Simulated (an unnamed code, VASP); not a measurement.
# Cross-check of Cu2O between VASP and the unnamed code, part 2 of 4

One calculation is typed for both programs; each brings its own data sets and cutoff. How far apart do they land? The cell is taken from a series of VASP runs on this material, whose earlier steps may have relaxed, scaled or displaced it; both programs get it as it stands.

VASP 6.6.1 and the unnamed code.

So far: Set-up; the unnamed code: zone-centre phonons, PBEsol.

**3. VASP: zone-centre phonons, PBEsol**

Level of this step: PBEsol, no spin polarisation; plane waves and PAW (Cu, O) (VASP).

The same cell, functional and mesh now go to VASP, with its own data sets and cutoff.

Lines of VASP's logs that name or quote its potential files are left out.

INCAR

```
SYSTEM = Cu2O
PREC = Accurate
ENCUT = 520
EDIFF = 1E-08
NELM = 100
ISMEAR = 0
SIGMA = 0.02
LREAL = .FALSE.
ALGO = Normal
GGA = PS
NBANDS = 34
LORBIT = 11
LWAVE = .FALSE.
LCHARG = .FALSE.
KPAR = 4
IBRION = 8
LEPSILON = .TRUE.
```

POSCAR

```
Cu2O
1.0
    4.2600000000      0.0000000000      0.0000000000
    0.0000000000      4.2600000000      0.0000000000
    0.0000000000      0.0000000000      4.2600000000
Cu O
4 2
Direct
    0.2500000000      0.2500000000      0.2500000000
    0.2500000000      0.7500000000      0.7500000000
    0.7500000000      0.7500000000      0.2500000000
    0.7500000000      0.2500000000      0.7500000000
    0.0000000000      0.0000000000      0.0000000000
    0.5000000000      0.5000000000      0.5000000000
```

KPOINTS

```
Automatic mesh
0
Gamma
6 6 6
0 0 0
```

PAW data sets: Cu and O (PBE family, release 64).

Launch:

```sh
> mpirun -np 4 vasp_std
```

Log:

```text
[banner, memory and clock lines left out]
running    4 mpi-ranks, on    1 nodes
 distrk:  each k-point on    1 cores,    4 groups
 distr:  one band on    1 cores,    1 groups

 POSCAR found type information on POSCAR CuO
 POSCAR found :  2 types and       6 ions
|                                                                             |
|               ----> ADVICE to this user running VASP <----                  |
|                                                                             |
|     You enforced a specific xc type in the INCAR file but a different       |
|     [... a line on the potential file left out ...]
|     I HOPE YOU KNOW WHAT YOU ARE DOING!                                     |
|                                                                             |

 LDA part: xc-table for (Slater+PW92), standard interpolation
 POSCAR, INCAR and KPOINTS ok, starting setup
 FFT: planning ... GRIDC
 FFT: planning ... GRID_SOFT
 FFT: planning ... GRID
 WAVECAR not read
 entering main loop
       N       E                     dE             d eps       ncg     rms          rms(c)
DAV:   1     0.536206336680E+03    0.53621E+03   -0.25558E+04  1360   0.259E+03
DAV:   2     0.596410079497E+02   -0.47657E+03   -0.46162E+03  1370   0.479E+02
DAV:   3    -0.298263388762E+02   -0.89467E+02   -0.86142E+02  1876   0.229E+02
DAV:   4    -0.361622653014E+02   -0.63359E+01   -0.62287E+01  2084   0.682E+01
DAV:   5    -0.362329743073E+02   -0.70709E-01   -0.70619E-01  1922   0.894E+00    0.193E+01
DAV:   6    -0.338618191684E+02    0.23712E+01   -0.70183E+01  1754   0.158E+02    0.135E+01
DAV:   7    -0.298652118034E+02    0.39966E+01   -0.16624E+01  1772   0.101E+02    0.329E+00
DAV:   8    -0.299729722425E+02   -0.10776E+00   -0.22075E+00  1856   0.980E+00    0.157E+00
DAV:   9    -0.299456981176E+02    0.27274E-01   -0.14293E-01  1896   0.502E+00    0.901E-01
DAV:  10    -0.299328817325E+02    0.12816E-01   -0.71767E-02  1880   0.498E+00    0.277E-01
DAV:  11    -0.299315575161E+02    0.13242E-02   -0.71164E-03  2098   0.109E+00    0.487E-02
DAV:  12    -0.299315580820E+02   -0.56588E-06   -0.71194E-04  1718   0.269E-01    0.319E-02
DAV:  13    -0.299315546036E+02    0.34784E-05   -0.21459E-04  1808   0.232E-01    0.152E-02
DAV:  14    -0.299315510671E+02    0.35365E-05   -0.22607E-05  1904   0.104E-01    0.433E-03
DAV:  15    -0.299315508526E+02    0.21455E-06   -0.13212E-06  2054   0.165E-02    0.240E-03
DAV:  16    -0.299315508311E+02    0.21417E-07   -0.48070E-07  1836   0.516E-03    0.299E-04
DAV:  17    -0.299315508410E+02   -0.98526E-08   -0.40343E-08  1192   0.208E-03
   1 F= -.29931551E+02 E0= -.29931551E+02  d E =-.804049E-11
 Linear response reoptimize wavefunctions to high precision
DAV:   1    -0.299315508563E+02   -0.15260E-07   -0.18053E-09   784   0.573E-04
DAV:   2    -0.299315508565E+02   -0.24465E-09   -0.11923E-09   752   0.333E-04
DAV:   3    -0.299315508565E+02    0.18190E-11   -0.39766E-10   746   0.207E-04
 Linear response G [H, r] |phi>, progress :
  Direction:   1
       N       E                     dE             d eps       ncg     rms
RMM:   1    -0.159818697158E+03   -0.15982E+03   -0.42323E+02  2023   0.381E+02
RMM:   2    -0.153784085667E+03    0.60346E+01   -0.25161E+01  1720   0.809E+01
RMM:   3    -0.158156950401E+03   -0.43729E+01   -0.19652E+01  2100   0.301E+01
RMM:   4    -0.158635052072E+03   -0.47810E+00   -0.14799E+00  2061   0.608E+00
RMM:   5    -0.158672846596E+03   -0.37795E-01   -0.16933E-01  2169   0.173E+00
RMM:   6    -0.158676945051E+03   -0.40985E-02   -0.22427E-02  2240   0.488E-01
RMM:   7    -0.158677817503E+03   -0.87245E-03   -0.35077E-03  2182   0.164E-01
RMM:   8    -0.158677922383E+03   -0.10488E-03   -0.60778E-04  2192   0.644E-02
RMM:   9    -0.158677944951E+03   -0.22568E-04   -0.17477E-04  2140   0.303E-02
RMM:  10    -0.158677947776E+03   -0.28255E-05   -0.96263E-05  2084   0.196E-02
RMM:  11    -0.158677949825E+03   -0.20490E-05   -0.99656E-05  1905   0.155E-02
RMM:  12    -0.158677950344E+03   -0.51810E-06   -0.10094E-04  1722   0.156E-02
RMM:  13    -0.158677950879E+03   -0.53544E-06   -0.10558E-04  1616   0.153E-02
RMM:  14    -0.158677950768E+03    0.11118E-06   -0.10423E-04  1618   0.155E-02
 Linear response G [H, r] |phi>, progress :
  Direction:   2
       N       E                     dE             d eps       ncg     rms
RMM:   1    -0.159128881485E+03   -0.15913E+03   -0.41557E+02  2063   0.380E+02
RMM:   2    -0.156357749935E+03    0.27711E+01   -0.25839E+01  1707   0.781E+01
RMM:   3    -0.160411204824E+03   -0.40535E+01   -0.19382E+01  2112   0.299E+01
RMM:   4    -0.160908512129E+03   -0.49731E+00   -0.14188E+00  2082   0.609E+00
RMM:   5    -0.160945385703E+03   -0.36874E-01   -0.16480E-01  2174   0.179E+00
RMM:   6    -0.160949493088E+03   -0.41074E-02   -0.22218E-02  2239   0.502E-01
[...]
RMM:   8    -0.241543029168E+01   -0.32218E-04   -0.30134E-05  1914   0.233E-02
RMM:   9    -0.241543322070E+01   -0.29290E-05   -0.38010E-06  1859   0.674E-03
RMM:  10    -0.241543338149E+01   -0.16080E-06   -0.61272E-07  1749   0.227E-03
RMM:  11    -0.241543340417E+01   -0.22676E-07   -0.34046E-07  1573   0.118E-03
RMM:  12    -0.241543341308E+01   -0.89118E-08   -0.39577E-07  1359   0.966E-04
RMM:  13    -0.241543341560E+01   -0.25199E-08   -0.41178E-07  1258   0.898E-04
[...]
RMM:  11    -0.198310715004E+01   -0.19139E-04   -0.23541E-06  4431   0.273E-03    0.434E-04
RMM:  12    -0.198311679922E+01   -0.96492E-05   -0.23950E-06  4190   0.151E-03    0.814E-05
RMM:  13    -0.198312039958E+01   -0.36004E-05   -0.25272E-06  4480   0.110E-03    0.416E-05
RMM:  14    -0.198312186972E+01   -0.14701E-05   -0.25744E-06  4176   0.105E-03    0.846E-06
 change of polarisation eV/A/(eV/A) component  2 :    -0.333     3.832    -0.209
 dielectric tensor                  component  2 :    -0.779     9.969    -0.489
 Linear response to external field, progress :
  Direction:   3
       N       E                     dE             d eps       ncg     rms          rms(c)
RMM:   1    -0.906293464687E+00   -0.90629E+00   -0.40296E+00  3066   0.329E+01
RMM:   2    -0.176850096325E+01   -0.86221E+00    0.16063E+00  3382   0.716E+00    0.151E+00
RMM:   3    -0.188946234864E+01   -0.12096E+00    0.41391E-01  3459   0.366E+00    0.863E-01
RMM:   4    -0.197469609674E+01   -0.85234E-01   -0.37317E-02  3892   0.223E+00    0.105E-01
RMM:   5    -0.197815205127E+01   -0.34560E-02    0.74399E-04  3905   0.896E-01    0.737E-02
RMM:   6    -0.198075813542E+01   -0.26061E-02   -0.10900E-03  3695   0.410E-01    0.377E-02
RMM:   7    -0.198277523923E+01   -0.20171E-02   -0.30567E-04  3684   0.204E-01    0.877E-03
RMM:   8    -0.198298764931E+01   -0.21241E-03   -0.20634E-04  4390   0.875E-02    0.561E-03
RMM:   9    -0.198323107702E+01   -0.24343E-03   -0.17071E-05  4339   0.215E-02    0.269E-03
RMM:  10    -0.198308830236E+01    0.14277E-03   -0.90046E-07  4367   0.878E-03    0.803E-04
RMM:  11    -0.198310767305E+01   -0.19371E-04    0.12191E-06  4440   0.270E-03    0.417E-04
RMM:  12    -0.198311734695E+01   -0.96739E-05    0.12341E-06  4164   0.150E-03    0.740E-05
RMM:  13    -0.198312040979E+01   -0.30628E-05    0.14945E-06  4479   0.109E-03    0.403E-05
RMM:  14    -0.198312194280E+01   -0.15330E-05    0.15095E-06  4135   0.104E-03    0.789E-06
 change of polarisation eV/A/(eV/A) component  3 :    -0.219    -0.323     3.832
 dielectric tensor                  component  3 :    -0.513    -0.755     9.969
 Linear response DOF=           2
 Linear response progress:
  Degree of freedom:   1/  2
       N       E                     dE             d eps       ncg     rms          rms(c)
RMM:   1    -0.248626737421E+00   -0.24863E+00   -0.29802E-01  7168   0.655E+00
RMM:   2    -0.243133768303E+00    0.54930E-02   -0.11465E-02  5876   0.128E+00    0.156E-01
RMM:   3    -0.243608573624E+00   -0.47481E-03   -0.31561E-03  6960   0.354E-01    0.980E-02
RMM:   4    -0.243867008759E+00   -0.25844E-03   -0.39678E-04  6943   0.133E-01    0.135E-02
RMM:   5    -0.243841015893E+00    0.25993E-04   -0.15764E-08  7113   0.289E-02    0.668E-03
RMM:   6    -0.243847202567E+00   -0.61867E-05   -0.93961E-06  6154   0.967E-03    0.401E-03
RMM:   7    -0.243849749496E+00   -0.25469E-05   -0.20382E-06  5967   0.110E-02    0.250E-03
RMM:   8    -0.243849657135E+00    0.92361E-07   -0.85637E-07  5961   0.679E-03    0.402E-04
RMM:   9    -0.243845711969E+00    0.39452E-05   -0.11368E-06  7403   0.251E-03    0.257E-04
RMM:  10    -0.243844595164E+00    0.11168E-05   -0.43224E-07  7405   0.763E-04    0.162E-04
RMM:  11    -0.243843935554E+00    0.65961E-06   -0.28477E-07  6642   0.504E-04    0.858E-05
RMM:  12    -0.243843886069E+00    0.49485E-07   -0.89134E-07  6794   0.476E-04    0.573E-05
RMM:  13    -0.243843711570E+00    0.17450E-06   -0.65955E-07  7449   0.423E-04    0.236E-05
RMM:  14    -0.243843537252E+00    0.17432E-06   -0.25314E-07  8366   0.401E-04    0.740E-06
RMM:  15    -0.243843557293E+00   -0.20041E-07   -0.65181E-07  8505   0.368E-04    0.616E-06
RMM:  16    -0.243843544845E+00    0.12448E-07   -0.72625E-07  8883   0.360E-04    0.263E-06
RMM:  17    -0.243843533019E+00    0.11827E-07   -0.64391E-07  9086   0.359E-04    0.669E-07
RMM:  18    -0.243843524415E+00    0.86032E-08   -0.62914E-07  6980   0.356E-04    0.145E-07
RMM:  19    -0.243843523580E+00    0.83529E-09   -0.62932E-07  6312   0.356E-04    0.117E-07
RMM:  20    -0.243843524916E+00   -0.13361E-08   -0.63639E-07  5565   0.356E-04    0.510E-08
 first order change of Fermi-energy  -0.12523E-03
 force on displaced ion       1 direction 1 :  -9.489  -7.790  -7.790
 Born effective charge ion    1 direction 1 :   0.851   0.401   0.401
 Linear response progress:
  Degree of freedom:   2/  2
       N       E                     dE             d eps       ncg     rms          rms(c)
RMM:   1    -0.372870640941E+00   -0.37287E+00    0.44037E-01  7563   0.479E+00
RMM:   2    -0.361975820929E+00    0.10895E-01   -0.22566E-02  4050   0.177E+00    0.141E-01
RMM:   3    -0.364009979368E+00   -0.20342E-02   -0.88123E-03  4907   0.595E-01    0.748E-02
RMM:   4    -0.364461927541E+00   -0.45195E-03   -0.99730E-04  4378   0.329E-01    0.815E-02
RMM:   5    -0.365121525979E+00   -0.65960E-03   -0.36337E-04  4357   0.186E-01    0.164E-02
RMM:   6    -0.365189309444E+00   -0.67783E-04   -0.19697E-04  5706   0.694E-02    0.806E-03
RMM:   7    -0.365157230053E+00    0.32079E-04   -0.43794E-06  5262   0.157E-02    0.690E-03
RMM:   8    -0.365140915394E+00    0.16315E-04   -0.12121E-06  5519   0.835E-03    0.163E-03
RMM:   9    -0.365122343581E+00    0.18572E-04   -0.24499E-07  5622   0.386E-03    0.555E-04
RMM:  10    -0.365117140088E+00    0.52035E-05   -0.66979E-08  5674   0.166E-03    0.334E-04
RMM:  11    -0.365116626970E+00    0.51312E-06   -0.27604E-07  4951   0.798E-04    0.114E-04
RMM:  12    -0.365116319224E+00    0.30775E-06    0.15949E-07  5489   0.586E-04    0.452E-05
RMM:  13    -0.365116278028E+00    0.41196E-07   -0.31060E-07  5986   0.518E-04    0.255E-05
RMM:  14    -0.365116226122E+00    0.51905E-07   -0.21309E-07  5640   0.459E-04    0.154E-05
RMM:  15    -0.365116096587E+00    0.12954E-06   -0.28919E-07  6419   0.471E-04    0.250E-06
RMM:  16    -0.365116058447E+00    0.38140E-07   -0.28627E-07  6687   0.454E-04    0.230E-06
RMM:  17    -0.365116090417E+00   -0.31969E-07   -0.30001E-07  6724   0.449E-04    0.451E-07
RMM:  18    -0.365116091042E+00   -0.62494E-09   -0.30231E-07  6084   0.448E-04    0.176E-07
RMM:  19    -0.365116090938E+00    0.10390E-09   -0.30517E-07  5170   0.447E-04    0.430E-08
 first order change of Fermi-energy  -0.16583E+00
 force on displaced ion       5 direction 1 : -17.033  -0.000   0.000
 Born effective charge ion    5 direction 1 :  -1.717   0.000   0.000
 Born effective charges drift removed
 Linear response finished
```

Hardware: 4 MPI ranks of AMD EPYC 9R45 (Zen 5), shared host.

**A fault in the set-up: LASPH was left off and too coarse a k mesh for the dielectric tensor**

The input of VASP's phonon run in step 3 doesn't set LASPH, which is off by default. Inside the PAW spheres, exchange and correlation then miss part of what the density's non-spherical shape contributes. That usually matters most for d and f shells, such as those of Cu, and VASP doesn't warn of it.

The dielectric tensor of the same run comes from a 6×6×6 mesh. It converges far more slowly with the k mesh than the energy does, because the transitions with the least energy weigh most and often lie in a small part of the zone. VASP doesn't warn of that, so only denser meshes can show it.

The rerun turns LASPH on and has a denser mesh (without the modes, to save time). Changes to INCAR:

```diff
-IBRION = 8
+LASPH = .TRUE.
```

KPOINTS:

```
Automatic mesh
0
Gamma
18 18 18
0 0 0
```

VASP rounds the bands to 36 for these ranks. Before and after:

| run | LASPH | k mesh | ε∞ xx |
| --- | --- | --- | --- |
| first run | off | 6×6×6 | 9.969 |
| the same again | off | 6×6×6 | 9.969 |
| test | on | 9×9×9 | 9.402 |
| test | on | 12×12×12 | 9.286 |
| rerun | on | 18×18×18 | 9.247 |

The last two rows agree within 0.039 in ε∞, so these results are converged in these settings to about that. The first run was on 4 MPI ranks of AMD EPYC 9R45 (Zen 5), shared host. The new runs used another build of VASP 6.6.1, on 16 MPI ranks of AMD EPYC (Zen 4) in a virtual machine, shared host.

ε∞ xx goes from 9.969 to 9.247 (-7.2 %). The new values replace the first ones. The other numbers above are still those of the first settings.

[end of part 2 of 4]

[Lines on the potential files, build, host, timing and source positions are cut from VASP's logs without a mark.]

[Logs are printed without paths, hosts, clocks, repeated set-up lines and the standing remarks that a program may print on its own settings, such as how far it seeks lower states.]

[Hosts, paths, dates, database ids (printed as entryN), source tags and the programs' standing remarks are cut or masked in the printed files.]
